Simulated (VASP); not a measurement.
# Ge (Fd-3m) in VASP: single point with PBE

Aim: the single point of Ge with PBE.

Everything below comes from runs of VASP 6.6.1. Logs are shortened: lines on timing, memory, paths and dates and some standing lists are left out, and cuts for length are marked.

### Step 1. The crystal as given

The structure is cubic, space group Fd-3m (No. 227). The conventional cell has a = 5.761 Å, b = 5.761 Å, c = 5.761 Å, α = 90.00°, β = 90.00°, γ = 90.00°. Ge (site symmetry -43m) is surrounded by 4 Ge at 2.49 Å.

### Step 2. Single point, PBE

The input, INCAR:

```
PREC = Normal ; ENCUT = 450
EDIFF = 1E-6 ; ISMEAR = 1
SIGMA = 0.1 ; LREAL = Auto
LASPH = True ; NELM = 80
ALGO = Fast ; ISIF = 2
LWAVE = False ; LCHARG = False
GGA = PE ; ICORELEVEL = 1
```

The input, KPOINTS:

```
regular mesh
0
Gamma
  5 5 5
```

The input, POSCAR:

```
Ge
1.0
    0.0000000000      0.0000000000     -5.7610020000
    0.0000000000     -5.7610020000      0.0000000000
   -5.7610020000      0.0000000000      0.0000000000
Ge
8
Direct
    0.5000000000      0.5000000000      0.0000000000
    0.5000000000      0.0000000000      0.5000000000
    0.0000000000      0.5000000000      0.5000000000
    0.0000000000      0.0000000000      0.0000000000
    0.2500000000      0.2500000000      0.7500000000
    0.2500000000      0.7500000000      0.2500000000
    0.7500000000      0.2500000000      0.2500000000
    0.7500000000      0.7500000000      0.7500000000
```

Potentials or basis: VASP PAW PBE potentials, release 64 (Ge_d).

Started as:

```
$ cat potpaw_PBE.64/Ge_d/POTCAR > POTCAR
$ mpirun -np 1 vasp_std > vasp.out
```

OUTCAR:

```text
PREC = Normal
   ENCUT = 450
   EDIFF = 1E-6
   ISMEAR = 1
   LREAL = Auto
   LASPH = True
   NELM = 80
   ISIF = 2
   GGA = PE

 ion  position               nearest neighbor table
   1  0.500  0.500  0.000-   5 2.49   6 2.49   7 2.49   8 2.49
   2  0.500  0.000  0.500-   5 2.49   6 2.49   7 2.49   8 2.49
   3  0.000  0.500  0.500-   5 2.49   6 2.49   7 2.49   8 2.49
   4  0.000  0.000  0.000-   5 2.49   6 2.49   7 2.49   8 2.49
   5  0.250  0.250  0.750-   1 2.49   2 2.49   3 2.49   4 2.49
   6  0.250  0.750  0.250-   1 2.49   2 2.49   3 2.49   4 2.49
   7  0.750  0.250  0.250-   1 2.49   2 2.49   3 2.49   4 2.49
   8  0.750  0.750  0.750-   1 2.49   2 2.49   3 2.49   4 2.49

  LATTYP: Found a simple cubic cell.
 ALAT       =     5.7610020000

  Lattice vectors:

 A1 = (   0.0000000000,   0.0000000000,  -5.7610020000)
 A2 = (   0.0000000000,  -5.7610020000,   0.0000000000)
 A3 = (  -5.7610020000,   0.0000000000,   0.0000000000)

Analysis of symmetry for initial positions (statically):
=====================================================================
 Subroutine PRICEL returns following result:

  LATTYP: Found a face centered cubic cell.
 ALAT       =     5.7610020000

  Lattice vectors:

 A1 = (   0.0000000000,   2.8805010000,  -2.8805010000)
 A2 = (  -2.8805010000,   0.0000000000,  -2.8805010000)
 A3 = (  -2.8805010000,   2.8805010000,   0.0000000000)

   4 primitive cells build up your supercell.

 Routine SETGRP: Setting up the symmetry group for a
 simple cubic supercell.

 Subroutine GETGRP returns: Found 48 space group operations
 (whereof 24 operations were pure point group operations)
 out of a pool of 48 trial point group operations.

The static configuration has the point symmetry T_d .
 The point group associated with its full space group is O_h .

Analysis of symmetry for dynamics (positions and initial velocities):
=====================================================================
 Subroutine PRICEL returns following result:

  LATTYP: Found a face centered cubic cell.
 ALAT       =     5.7610020000

  Lattice vectors:

 A1 = (   0.0000000000,   2.8805010000,  -2.8805010000)
 A2 = (  -2.8805010000,   0.0000000000,  -2.8805010000)
 A3 = (  -2.8805010000,   2.8805010000,   0.0000000000)

   4 primitive cells build up your supercell.

 Routine SETGRP: Setting up the symmetry group for a
 simple cubic supercell.

 Subroutine GETGRP returns: Found 48 space group operations
 (whereof 24 operations were pure point group operations)
 out of a pool of 48 trial point group operations.

The dynamic configuration has the point symmetry T_d .
 The point group associated with its full space group is O_h .

 Subroutine INISYM returns: Found 48 space group operations
 (whereof 24 operations are pure point group operations),
 and found     4 'primitive' translations

----------------------------------------------------------------------------------------

                                     Primitive cell

  volume of cell :      47.8007

  direct lattice vectors                    reciprocal lattice vectors
     0.000000000  2.880501000 -2.880501000     0.173580915  0.173580915 -0.173580915
    -2.880501000  0.000000000 -2.880501000    -0.173580915 -0.173580915 -0.173580915
    -2.880501000  2.880501000  0.000000000    -0.173580915  0.173580915  0.173580915

  length of vectors
     4.073643581  4.073643581  4.073643581     0.300650964  0.300650964  0.300650964

  position of ions in fractional coordinates (direct lattice)
     1.000000000  0.000000000  0.000000000
     0.250000000  0.250000000  0.250000000

  ion indices of the primitive-cell ions
   primitive index   ion index
                 1           1
                 2           5

----------------------------------------------------------------------------------------

 KPOINTS: regular mesh

Automatic generation of k-mesh.
 Grid dimensions read from file:
 generate k-points for:    5    5    5

 Generating k-lattice:

  Cartesian coordinates                     Fractional coordinates (reciprocal lattice)
     0.000000000  0.000000000 -0.034716183     0.200000000  0.000000000  0.000000000
     0.000000000 -0.034716183  0.000000000     0.000000000  0.200000000  0.000000000
    -0.034716183  0.000000000  0.000000000     0.000000000  0.000000000  0.200000000

  Length of vectors
     0.034716183  0.034716183  0.034716183

  Shift w.r.t. Gamma in fractional coordinates (k-lattice)
     0.000000000  0.000000000  0.000000000

 Subroutine IBZKPT returns following result:
 ===========================================

 Found     10 irreducible k-points:

 Following reciprocal coordinates:
            Coordinates               Weight
  0.000000  0.000000  0.000000      1.000000
  0.200000  0.000000  0.000000      6.000000
  0.400000  0.000000  0.000000      6.000000
  0.200000  0.200000  0.000000     12.000000
  0.400000  0.200000  0.000000     24.000000
  0.400000  0.400000  0.000000     12.000000
  0.200000  0.200000  0.200000      8.000000
  0.400000  0.200000  0.200000     24.000000
  0.400000  0.400000  0.200000     24.000000
  0.400000  0.400000  0.400000      8.000000
   k-points           NKPTS =     10   k-points in BZ     NKDIM =     10   number of bands    NBANDS=     67
   number of dos      NEDOS =    301   number of ions     NIONS =      8
   total plane-waves  NPLWV =  27000
   dimension x,y,z NGX =    30 NGY =   30 NGZ =   30
   dimension x,y,z NGXF=    60 NGYF=   60 NGZF=   60
   ions per type =               8
   NGX,Y,Z   is equivalent  to a cutoff of   8.66,  8.66,  8.66 a.u.
   NGXF,Y,Z  is equivalent  to a cutoff of  17.31, 17.31, 17.31 a.u.
 SYSTEM =  unknown system
   PREC   = normal    normal or accurate (medium, high low for compatibility)
   ISTART =      0    job   : 0-new  1-cont  2-samecut
   ICHARG =      2    charge: 1-file 2-atom 10-const
   ISPIN  =      1    spin polarized calculation?
   LNONCOLLINEAR =      F non collinear calculations
   LSORBIT =      F    spin-orbit coupling
   LASPH  =      T    aspherical Exc in radial PAW
   ENCUT  =  450.0 eV  33.07 Ry    5.75 a.u.   9.96  9.96  9.96*2*pi/ulx,y,z
   NELM   =     80;   NELMIN=  2; NELMDL= -5     # of ELM steps
   EDIFF  = 0.1E-05   stopping-criterion for ELM
   LREAL  =      T    real-space projection
   EDIFFG = 0.1E-04   stopping-criterion for IOM
   NSW    =      0    number of steps for IOM
   IBRION =     -1    ionic relax: 0-MD 1-quasi-New 2-CG
   NFREE  =      0    steps in history (QN), initial steepest desc. (CG)
   ISIF   =      2    stress and relaxation
   ISYM   =      2    0-nonsym 1-usesym 2-fastsym
   POTIM  = 0.5000    time-step for ionic-motion
   TEBEG  =    0.0;   TEEND  =   0.0 temperature during run
   PSTRESS=    0.0 pullay stress
   NELECT =     112.0000    total number of electrons
   NUPDOWN=      -1.0000    fix difference up-down
   EMIN   =  10.00;   EMAX   =-10.00  energy-range for DOS
   EFERMI =   0.00;   METHOD = LEGACY
   ISMEAR =     1;   SIGMA  =   0.10  broadening in eV -4-tet -1-fermi 0-gaus
   EFERMI_NEDOS =   21; number of points for ismear=-14 and -15
   IALGO  =     68    algorithm
   IMIX   =      4    mixing-type and parameters
     AMIX     =   0.40;   BMIX     =  1.00
     AMIX_MAG =   1.60;   BMIX_MAG =  1.00
  volume/ion in A,a.u.               =      23.90       161.29
  Fermi-wavevector in a.u.,A,eV,Ry     =   1.369776  2.588501 25.528416  1.876286
  Thomas-Fermi vector in A             =   2.495621
   LORBIT       =      0    0 simple, 1 ext, 2 COOP (PROOUT), +10 PAW based schemes
   GGA     = PE    functional components
   LHFCALC =     F    Hartree Fock is set to
   AEXX    =    0.0000 exact exchange contribution
   IVDW    =     0    specifies the selected vdW correction
   LEPSILON=     F    determine dielectric tensor
   LRPA    =     F    only Hartree local field effects (RPA)
 non-spin polarized calculation
 RMM-DIIS sequential band-by-band and
 Methfessel and Paxton  Order N= 1 SIGMA  =   0.10
  energy-cutoff  :      450.00
  volume of cell :      191.20
 maximum number of plane-waves:      4158
   NGX = 19   NGY = 19   NGZ = 19

 number of electron     112.0000963 magnetization

 Free energy of the ion-electron system (eV)
  ---------------------------------------------------
  ext. energy  EPLUGINS =         0.00000000
  ---------------------------------------------------
  free energy    TOTEN  =       -36.13804726 eV

  energy without entropy =      -36.13791604  energy(sigma->0) =      -36.13800352

 the core state eigenenergies are
   1-  1s -10950.5779  2s  -1362.3819  2p  -1189.2458  3s   -159.2864  3p   -106.4149

   2-  1s -10950.5779  2s  -1362.3819  2p  -1189.2458  3s   -159.2864  3p   -106.4149

   3-  1s -10950.5779  2s  -1362.3819  2p  -1189.2458  3s   -159.2864  3p   -106.4149

   4-  1s -10950.5779  2s  -1362.3819  2p  -1189.2458  3s   -159.2864  3p   -106.4149

   5-  1s -10950.5779  2s  -1362.3819  2p  -1189.2458  3s   -159.2864  3p   -106.4149

   6-  1s -10950.5779  2s  -1362.3819  2p  -1189.2458  3s   -159.2864  3p   -106.4149

   7-  1s -10950.5779  2s  -1362.3819  2p  -1189.2458  3s   -159.2864  3p   -106.4149

   8-  1s -10950.5779  2s  -1362.3819  2p  -1189.2458  3s   -159.2864  3p   -106.4149

 E-fermi :   4.4994     XC(G=0):  -9.6689

 val. band max:        4.4790227864   @ k =   0.0000   0.0000   0.0000
 cond. band min:       4.5847710842   @ k =   0.4000   0.4000   0.4000
 fundamental gap:      0.1057482978
 Fermi energy:         4.4993868153

 k-point     1 :       0.0000    0.0000    0.0000
  band No.  band energies     occupation
      1     -20.2966      2.00000
      2     -20.2966      2.00000
      3     -20.2966      2.00000
      4     -20.2966      2.00000
      5     -20.2966      2.00000
      6     -20.2966      2.00000
[... 59 lines left out ...]
     66       7.0082      0.00000
     67      10.7760      0.00000
[... 628 lines left out ...]
     66       8.6458      0.00000
     67       8.6458      0.00000

------------------------ aborting loop because EDIFF is reached ----------------------------------------

  FORCE on cell =-STRESS in cart. coord.  units (eV):
  Direction    XX          YY          ZZ          XY          YZ          ZX
  --------------------------------------------------------------------------------------
  -------------------------------------------------------------------------------------
  Total       -0.3592621     -0.3592621     -0.3592621      0.0000000     -0.0000000      0.0000000
  in kB       -3.0104257     -3.0104257     -3.0104257      0.0000000     -0.0000000      0.0000000
  external PRESSURE =      -3.0104257 kB  Pullay stress =       0.0000000 kB

 VOLUME and BASIS-vectors are now :
 -----------------------------------------------------------------------------
  energy-cutoff  :      450.00
  volume of cell :      191.20
      direct lattice vectors                 reciprocal lattice vectors
     0.000000000  0.000000000 -5.761002000     0.000000000  0.000000000 -0.173580915
     0.000000000 -5.761002000  0.000000000     0.000000000 -0.173580915  0.000000000
    -5.761002000  0.000000000  0.000000000    -0.173580915  0.000000000  0.000000000

 POSITION                                       TOTAL-FORCE (eV/Angst)
 -----------------------------------------------------------------------------------
      0.00000     -2.88050     -2.88050         0.000000     -0.000000     -0.000000
     -2.88050      0.00000     -2.88050        -0.000000      0.000000      0.000000
     -2.88050     -2.88050      0.00000        -0.000000      0.000000      0.000000
      0.00000      0.00000      0.00000        -0.000000     -0.000000     -0.000000
     -4.32075     -1.44025     -1.44025        -0.000000      0.000000     -0.000000
     -1.44025     -4.32075     -1.44025         0.000000     -0.000000     -0.000000
     -1.44025     -1.44025     -4.32075         0.000000      0.000000      0.000000
     -4.32075     -4.32075     -4.32075        -0.000000      0.000000      0.000000
 -----------------------------------------------------------------------------------
    total drift:                                0.000000     -0.000000     -0.000000

  FREE ENERGIE OF THE ION-ELECTRON SYSTEM (eV)
  ---------------------------------------------------
  free  energy   TOTEN  =       -36.1380472637 eV

  energy  without entropy=      -36.1379160354  energy(sigma->0) =      -36.13800352
```

Wall time 40 s (1 thread of AMD EPYC 9R14 (Zen 4), shared host); peak memory 0.17 GiB.

What came out:

* Free energy: -36.1380 eV
* Pressure: -0.3 GPa
* Band gap on the k mesh: none (metal or under the smearing width)

Levels at points of the mesh, in eV from the Fermi level:
```tsv
k point	band 54	band 55	band 56	band 57	band 58	band 59
(0.00, 0.00, 0.00)	-0.47	-0.02	-0.02	-0.02	0.80	0.80
```

Core levels (eV, on the scale of the bands):
| atom | levels |
| --- | --- |
| 1 Ge | 1s -10950.6, 2s -1362.4, 2p -1189.2, 3s -159.3, 3p -106.4 |
| 2 Ge | 1s -10950.6, 2s -1362.4, 2p -1189.2, 3s -159.3, 3p -106.4 |
| 3 Ge | 1s -10950.6, 2s -1362.4, 2p -1189.2, 3s -159.3, 3p -106.4 |
| 4 Ge | 1s -10950.6, 2s -1362.4, 2p -1189.2, 3s -159.3, 3p -106.4 |
| 5 Ge | 1s -10950.6, 2s -1362.4, 2p -1189.2, 3s -159.3, 3p -106.4 |
| 6 Ge | 1s -10950.6, 2s -1362.4, 2p -1189.2, 3s -159.3, 3p -106.4 |

Caveat: this crystal is a semiconductor, whose small gap the functional closes, so the metal is an error of the method.

### Step 3. Against experiment

Step 2. The gap isn't set beside the measured one, since this odd mesh misses points on the zone boundary.

The «fundamental gap» in VASP's log is the distance between the sampled levels on either side of the Fermi energy, which even a metal has on a finite mesh.

Follow-up:

The output of the VASP run above holds a warning:

```
You have a (more or less) 'small supercell' and for smaller cells
it is recommended to use the reciprocal-space projection scheme!
The real-space optimization is not efficient for small cells and it
is also less accurate ...
Therefore, set LREAL=.FALSE. in the INCAR file.
```

LREAL = Auto evaluates the projectors on a real-space grid. That approximation is meant to save time in large cells, and LREAL = .FALSE. avoids its error.

So the calculation was run again with this line in the INCAR, and nothing else changed:

```
LREAL = .FALSE.
```

The warning no longer appears.

|  | first run | second run |
| --- | --- | --- |
| energy per atom, σ → 0 (eV) | -4.5173 | -4.5167 |
| pressure (GPa) | -0.30 | -0.30 |

Here the values hardly move, which could only be known by checking.

Both runs used VASP 6.6.1, the later one in a build with local bug fixes. The second took 63 s on one core of an Intel Xeon Platinum 8375C, on a shared host.
